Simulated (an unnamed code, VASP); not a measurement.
# InSe in two plane-wave programs

Wanted: the spread between two codes on one cell, functional and k mesh. The cell is taken from a series of runs on this material, whose earlier steps may have relaxed, scaled, displaced or heated it; both programs get it as it stands.

Program: the unnamed code. Level of theory: plane waves, with VASP 6.6.1 beside it; PBEsol. Results are calculated unless marked as measured.

### Step 1. The structure

The cell holds 4 atoms: 2 In and 2 Se. Its edges and angles: a = 4.156 Å, b = 4.156 Å, c = 34.100 Å, α = 90.0°, β = 90.0°, γ = 120.0°. Vacuum lies along c.

Structure file:

```xyz
4
Lattice="4.1559 0.0000 0.0000 -2.0780 3.5991 0.0000 0.0000 0.0000 34.1000" Properties=species:S:1:pos:R:3
In    0.0000    2.3994   12.3915
In    0.0000    2.3994    9.6085
Se    2.0780    1.1997   13.5842
Se    2.0780    1.1997    8.4158
```

### Step 2. VASP: zone-centre phonons, PBEsol

Second derivatives magnify differences that forces hide, and they need a tight electronic threshold.

Lines of VASP's logs that name or quote its potential files are left out.

INCAR reads:

```
SYSTEM = InSe
PREC = Accurate
ENCUT = 500
EDIFF = 1E-08
NELM = 120
ISMEAR = 0
SIGMA = 0.01
LREAL = .FALSE.
ALGO = Normal
GGA = PS
NBANDS = 25
LORBIT = 11
LWAVE = .FALSE.
LCHARG = .FALSE.
ISIF = 2
LDIPOL = .TRUE.
IDIPOL = 3
DIPOL = 0.5 0.5 0.323
LVHAR = .TRUE.
IBRION = 8
LASPH = .TRUE.
GGA_COMPAT = .FALSE.
EFERMI = MIDGAP
NELMDL = -8
KPAR = 2
```

POSCAR reads:

```
InSe
1.0
    4.1559295058      0.0000000000      0.0000000000
   -2.0779647529      3.5991405284      0.0000000000
    0.0000000000      0.0000000000     34.0999600000
In Se
2 2
Direct
    0.3333333333      0.6666666667      0.3633862283
    0.3333333333      0.6666666667      0.2817758188
    0.6666666667      0.3333333333      0.3983638486
    0.6666666667      0.3333333333      0.2467981985
```

KPOINTS reads:

```
Automatic mesh
0
Gamma
9 9 1
0 0 0
```

The projector-augmented-wave data sets are In_d and Se (PBE family, release 64).

Started as:

```console
mpirun -np 2 vasp_std
```

Numbers of over 12 decimals in the logs are rounded to 6 here.

Log:

```text
[banner, memory and clock lines left out]
running    2 mpi-ranks, on    1 nodes
 distrk:  each k-point on    1 cores,    2 groups
 distr:  one band on    1 cores,    1 groups

 POSCAR found type information on POSCAR InSe
 POSCAR found :  2 types and       4 ions
|                                                                             |
|               ----> ADVICE to this user running VASP <----                  |
|                                                                             |
|     You enforced a specific xc type in the INCAR file but a different       |
|     [... a line on the potential file left out ...]
|     I HOPE YOU KNOW WHAT YOU ARE DOING!                                     |
|                                                                             |

 LDA part: xc-table for (Slater+PW92), standard interpolation
 POSCAR, INCAR and KPOINTS ok, starting setup
 FFT: planning ... GRIDC
 FFT: planning ... GRID_SOFT
 FFT: planning ... GRID
 WAVECAR not read
 entering main loop
       N       E                     dE             d eps       ncg     rms          rms(c)
DAV:   1     0.295422788967E+03    0.29542E+03   -0.14163E+04   680   0.110E+03
DAV:   2     0.181523980048E+02   -0.27727E+03   -0.27386E+03   722   0.281E+02
DAV:   3    -0.147770968272E+02   -0.32929E+02   -0.32716E+02   765   0.119E+02
DAV:   4    -0.159334808288E+02   -0.11564E+01   -0.11545E+01   724   0.285E+01
DAV:   5    -0.159762131162E+02   -0.42732E-01   -0.42729E-01   926   0.491E+00
DAV:   6    -0.159771480717E+02   -0.93496E-03   -0.93495E-03   912   0.669E-01
DAV:   7    -0.159771676140E+02   -0.19542E-04   -0.19542E-04   943   0.798E-02
DAV:   8    -0.159771680978E+02   -0.48381E-06   -0.48382E-06   936   0.125E-02    0.598E+00
DAV:   9    -0.155074887559E+02    0.46968E+00   -0.99291E-01   795   0.167E+01    0.364E+00
DAV:  10    -0.154765654294E+02    0.30923E-01   -0.46521E-01   854   0.518E+00    0.852E-01
DAV:  11    -0.154713685332E+02    0.51969E-02   -0.46139E-02   894   0.260E+00    0.525E-01
DAV:  12    -0.154718050541E+02   -0.43652E-03   -0.63609E-03   666   0.406E-01    0.112E-01
DAV:  13    -0.154717826191E+02    0.22435E-04   -0.48700E-04   966   0.227E-01    0.673E-02
DAV:  14    -0.154718042592E+02   -0.21640E-04   -0.27272E-04   686   0.890E-02    0.172E-02
[...]
DAV:  23    -0.154720306350E+02   -0.25659E-05   -0.10932E-07   557   0.700E-04    0.261E-04
DAV:  24    -0.154720313498E+02   -0.71477E-06   -0.51351E-09   530   0.338E-04    0.969E-05
DAV:  25    -0.154720322844E+02   -0.93458E-06   -0.16087E-08   499   0.456E-04    0.816E-05
DAV:  26    -0.154720324837E+02   -0.19933E-06   -0.12843E-10   557   0.220E-04    0.483E-05
DAV:  27    -0.154720327628E+02   -0.27911E-06   -0.23851E-09   459   0.188E-04    0.426E-05
DAV:  28    -0.154720328264E+02   -0.63575E-07    0.84117E-10   557   0.109E-04    0.161E-05
DAV:  29    -0.154720328675E+02   -0.41081E-07    0.10316E-09   474   0.763E-05    0.874E-06
DAV:  30    -0.154720328711E+02   -0.35943E-08    0.12561E-09   429   0.579E-05
   1 F= -.15472033E+02 E0= -.15472033E+02  d E =0.000000E+00
 Linear response reoptimize wavefunctions to high precision
DAV:   1    -0.154720328759E+02   -0.47839E-08    0.12218E-09   425   0.281E-05
DAV:   2    -0.154720328757E+02    0.18554E-09    0.12435E-09   417   0.176E-05
DAV:   3    -0.154720328758E+02   -0.13461E-09    0.12507E-09   350   0.945E-06
 Linear response DOF=           4
 Linear response progress:
  Degree of freedom:   1/  4
       N       E                     dE             d eps       ncg     rms          rms(c)
RMM:   1    -0.231939685667E+00   -0.23194E+00   -0.11348E-01  2915   0.428E+00
RMM:   2    -0.233897253444E+00   -0.19576E-02   -0.17540E-02  3247   0.102E+00    0.955E-02
RMM:   3    -0.233969570615E+00   -0.72317E-04   -0.23185E-03  3714   0.338E-01    0.367E-02
RMM:   4    -0.233864036140E+00    0.10553E-03   -0.22172E-04  3780   0.115E-01    0.281E-02
RMM:   5    -0.233844827276E+00    0.19209E-04   -0.26922E-05  3835   0.430E-02    0.598E-03
RMM:   6    -0.233831706752E+00    0.13121E-04   -0.70401E-07  4020   0.175E-02    0.218E-03
RMM:   7    -0.233828959348E+00    0.27474E-05    0.15441E-06  4068   0.617E-03    0.128E-03
RMM:   8    -0.233825158651E+00    0.38007E-05    0.49806E-07  3809   0.278E-03    0.486E-04
RMM:   9    -0.233827224581E+00   -0.20659E-05    0.31491E-07  4154   0.135E-03    0.363E-04
RMM:  10    -0.233827452224E+00   -0.22764E-06    0.56625E-07  4486   0.673E-04    0.342E-04
RMM:  11    -0.233827456102E+00   -0.38786E-08    0.15554E-07  4097   0.351E-04    0.267E-04
RMM:  12    -0.233827156004E+00    0.30010E-06    0.14466E-07  3900   0.227E-04    0.110E-04
RMM:  13    -0.233827397971E+00   -0.24197E-06    0.33193E-08  4107   0.130E-04    0.751E-05
RMM:  14    -0.233827447971E+00   -0.50000E-07    0.43097E-08  4226   0.773E-05    0.420E-05
RMM:  15    -0.233827440264E+00    0.77065E-08    0.43882E-08  4134   0.494E-05    0.346E-05
 first order change of Fermi-energy   0.56614E-05
 force on displaced ion       1 direction 1 :  -4.495   0.000   0.000
 Linear response progress:
  Degree of freedom:   2/  4
       N       E                     dE             d eps       ncg     rms          rms(c)
RMM:   1    -0.346035665030E+00   -0.34604E+00    0.22981E-01   834   0.115E+01
RMM:   2    -0.262244816693E+00    0.83791E-01   -0.25541E-01  1002   0.609E+00    0.616E-01
RMM:   3    -0.247034135838E+00    0.15211E-01   -0.73348E-02  1130   0.209E+00    0.224E-01
RMM:   4    -0.246297500188E+00    0.73664E-03   -0.50545E-03  1164   0.525E-01    0.168E-01
RMM:   5    -0.246226992887E+00    0.70507E-04   -0.68886E-04  1173   0.176E-01    0.149E-01
RMM:   6    -0.246126787162E+00    0.10021E-03   -0.21150E-04  1120   0.854E-02    0.736E-02
RMM:   7    -0.246115667661E+00    0.11120E-04   -0.20524E-04  1024   0.869E-02    0.187E-02
RMM:   8    -0.246104012911E+00    0.11655E-04   -0.38343E-05  1203   0.363E-02    0.145E-02
RMM:   9    -0.246089366602E+00    0.14646E-04   -0.99408E-06  1100   0.154E-02    0.163E-02
RMM:  10    -0.246104588883E+00   -0.15222E-04    0.15032E-07  1028   0.951E-03    0.853E-03
RMM:  11    -0.246123277078E+00   -0.18688E-04   -0.21209E-06  1029   0.979E-03    0.316E-03
RMM:  12    -0.246124110160E+00   -0.83308E-06   -0.84163E-07  1127   0.489E-03    0.121E-03
RMM:  13    -0.246125176999E+00   -0.10668E-05    0.23709E-07  1131   0.229E-03    0.117E-03
RMM:  14    -0.246133053982E+00   -0.78770E-05   -0.10412E-06  1005   0.204E-03    0.732E-04
RMM:  15    -0.246135033479E+00   -0.19795E-05   -0.61466E-08  1059   0.130E-03    0.576E-04
RMM:  16    -0.246137919546E+00   -0.28861E-05   -0.32715E-07  1160   0.800E-04    0.262E-04
RMM:  17    -0.246140191288E+00   -0.22717E-05    0.69461E-07  1079   0.760E-04    0.181E-04
RMM:  18    -0.246140748511E+00   -0.55722E-06    0.35424E-08  1142   0.345E-04    0.117E-04
RMM:  19    -0.246141076500E+00   -0.32799E-06    0.11062E-07  1073   0.274E-04    0.674E-05
RMM:  20    -0.246141059172E+00    0.17329E-07   -0.25691E-08  1125   0.165E-04    0.391E-05
RMM:  21    -0.246140799278E+00    0.25989E-06    0.35634E-08  1095   0.123E-04    0.544E-05
RMM:  22    -0.246140476347E+00    0.32293E-06   -0.37510E-08  1153   0.919E-05    0.293E-05
RMM:  23    -0.246140407837E+00    0.68510E-07    0.18580E-08  1161   0.523E-05    0.147E-05
RMM:  24    -0.246140399064E+00    0.87727E-08    0.27225E-09  1170   0.362E-05    0.955E-06
 first order change of Fermi-energy   0.30223E+00
 force on displaced ion       1 direction 3 :  -0.000   0.000  -5.965
 Linear response progress:
  Degree of freedom:   3/  4
       N       E                     dE             d eps       ncg     rms          rms(c)
RMM:   1    -0.826638406984E-01   -0.82664E-01    0.84439E-02  4157   0.146E+00
RMM:   2    -0.803496433434E-01    0.23142E-02   -0.14219E-03  3061   0.490E-01    0.114E-01
RMM:   3    -0.808713031597E-01   -0.52166E-03   -0.10036E-03  3790   0.193E-01    0.466E-02
RMM:   4    -0.810441067337E-01   -0.17280E-03   -0.13240E-04  3768   0.629E-02    0.153E-02
RMM:   5    -0.811030410979E-01   -0.58934E-04   -0.12162E-05  3950   0.215E-02    0.649E-03
RMM:   6    -0.810945815530E-01    0.84595E-05   -0.11561E-06  3900   0.676E-03    0.209E-03
RMM:   7    -0.810963430399E-01   -0.17615E-05   -0.56964E-07  3998   0.214E-03    0.793E-04
RMM:   8    -0.810996272681E-01   -0.32842E-05    0.28538E-07  3900   0.102E-03    0.253E-04
RMM:   9    -0.810998200015E-01   -0.19273E-06    0.25306E-07  4152   0.370E-04    0.101E-04
RMM:  10    -0.810997232193E-01    0.96782E-07   -0.13545E-07  4306   0.146E-04    0.207E-05
RMM:  11    -0.810997370175E-01   -0.13798E-07   -0.11160E-08  4173   0.571E-05    0.213E-05
RMM:  12    -0.810997490026E-01   -0.11985E-07   -0.44079E-08  4007   0.274E-05    0.661E-06
RMM:  13    -0.810997402993E-01    0.87033E-08   -0.11568E-08  3698   0.183E-05    0.861E-06
 first order change of Fermi-energy  -0.64855E-05
 force on displaced ion       3 direction 1 :  -4.722  -0.001  -0.000
 Linear response progress:
  Degree of freedom:   4/  4
       N       E                     dE             d eps       ncg     rms          rms(c)
RMM:   1    -0.158434249511E+00   -0.15843E+00   -0.98895E-02  1196   0.546E+00
RMM:   2    -0.113926808110E+00    0.44507E-01   -0.15216E-01   937   0.306E+00    0.233E-01
RMM:   3    -0.102845231023E+00    0.11082E-01   -0.45941E-03   985   0.120E+00    0.831E-02
RMM:   4    -0.103288931789E+00   -0.44370E-03   -0.89091E-04   983   0.340E-01    0.418E-02
RMM:   5    -0.103424581559E+00   -0.13565E-03   -0.42579E-04  1112   0.114E-01    0.258E-02
RMM:   6    -0.103477295651E+00   -0.52714E-04   -0.38534E-04  1019   0.532E-02    0.192E-02
RMM:   7    -0.103486125692E+00   -0.88300E-05   -0.43689E-05  1108   0.207E-02    0.175E-02
RMM:   8    -0.103473815332E+00    0.12310E-04    0.40858E-05  1101   0.556E-03    0.227E-02
RMM:   9    -0.103556000684E+00   -0.82185E-04   -0.23124E-05  1160   0.145E-02    0.390E-03
RMM:  10    -0.103559716496E+00   -0.37158E-05   -0.83713E-06  1044   0.378E-03    0.470E-03
RMM:  11    -0.103586934364E+00   -0.27218E-04   -0.40661E-06  1015   0.273E-03    0.961E-04
RMM:  12    -0.103602845477E+00   -0.15911E-04   -0.18323E-06  1053   0.150E-03    0.191E-03
RMM:  13    -0.103614526922E+00   -0.11681E-04   -0.38055E-07  1025   0.171E-03    0.898E-04
RMM:  14    -0.103618885655E+00   -0.43587E-05   -0.12478E-07  1048   0.108E-03    0.430E-04
[...]
RMM:  19    -0.103621680667E+00    0.51829E-06   -0.29602E-07  1148   0.136E-04    0.434E-05
RMM:  20    -0.103621461982E+00    0.21869E-06    0.70393E-09  1036   0.621E-05    0.208E-05
RMM:  21    -0.103621074768E+00    0.38721E-06   -0.39457E-08  1139   0.767E-05    0.173E-05
RMM:  22    -0.103620996467E+00    0.78301E-07   -0.11467E-07  1148   0.375E-05    0.123E-05
RMM:  23    -0.103620904916E+00    0.91551E-07   -0.10861E-07  1133   0.356E-05    0.443E-06
RMM:  24    -0.103620886305E+00    0.18610E-07   -0.75588E-08  1091   0.283E-05    0.130E-06
RMM:  25    -0.103620858317E+00    0.27988E-07   -0.64981E-08  1123   0.284E-05    0.656E-07
RMM:  26    -0.103620857832E+00    0.48472E-09   -0.93506E-08   912   0.245E-05    0.942E-07
 first order change of Fermi-energy  -0.23081E+00
 force on displaced ion       3 direction 3 :   0.000  -0.000  -7.591
 Linear response finished
```

### Rerun: the dipole correction in a response run

The input of VASP's phonon run in step 2 combines linear response (IBRION = 8) with the dipole correction (LDIPOL). VASP doesn't warn of that, but in this version the combination can spoil the modes that move atoms along the normal. The modes show it: a free slab can be moved in any direction at no cost, so three of them must be zero, yet only two lie within 10 cm⁻¹ of zero.

The rerun leaves the dipole correction out. Changes to INCAR:

```diff
-LDIPOL = .TRUE.
-IDIPOL = 3
-DIPOL = 0.5 0.5 0.323
-LVHAR = .TRUE.
-KPAR = 2
+KPAR = 4
```

KPAR shares the k points among the ranks. Before and after:

| run | LDIPOL |
| --- | --- |
| first run | on |
| rerun | off |
| finite displacements | on |

The modes in cm⁻¹, with imaginary ones negative and each column sorted, so that a row need not be the same vibration throughout:

| no. | first run | rerun | finite displacements |
| --- | --- | --- | --- |
| 1 | -96.9 | -0.2 | -0.1 |
| 2 | -0.2 | -0.2 | 0.0 |
| 3 | -0.2 | 0.0 | 0.0 |
| 4 | 35.0 | 35.0 | 35.7 |
| 5 | 35.0 | 35.0 | 35.7 |
| 6 | 101.6 | 101.5 | 101.7 |
| 7 | 160.0 | 160.0 | 160.1 |
| 8 | 160.0 | 160.0 | 160.1 |
| 9 | 164.3 | 164.3 | 164.4 |
| 10 | 164.3 | 164.3 | 164.4 |
| 11 | 187.3 | 179.9 | 180.4 |
| 12 | 210.9 | 211.0 | 211.1 |

Finite displacements (IBRION = 6) are an independent check, and do work with the dipole correction. Row by row, the rerun and that check differ by at most 0.8 cm⁻¹. Differences are taken before rounding. The first run was on 2 MPI ranks of Intel Xeon 6975P-C (Granite Rapids), shared host. The new runs used another build of VASP 6.6.1, on 4 MPI ranks of AMD EPYC (Zen 3) in a virtual machine, shared host.

Row by row, the first run and the rerun differ most at no. 1 (-96.9 against -0.2 cm⁻¹) and no. 11 (187.3 against 179.9 cm⁻¹). These values supersede the first ones. Other numbers and conclusions above still rest on the first settings, and may be off too.

(Part 1 of 2 ends here.)

[Lines on the potential files, build, host, timing and source positions are cut from VASP's logs without a mark.]

[Logs are printed without paths, hosts, clocks, repeated set-up lines and the standing remarks that a program may print on its own settings, such as how far it seeks lower states.]

[Hosts, paths, dates, database ids (printed as entryN), source tags and the programs' standing remarks are cut or masked in the printed files.]

[VASP runs that did not converge can be left out without a line of their own.]
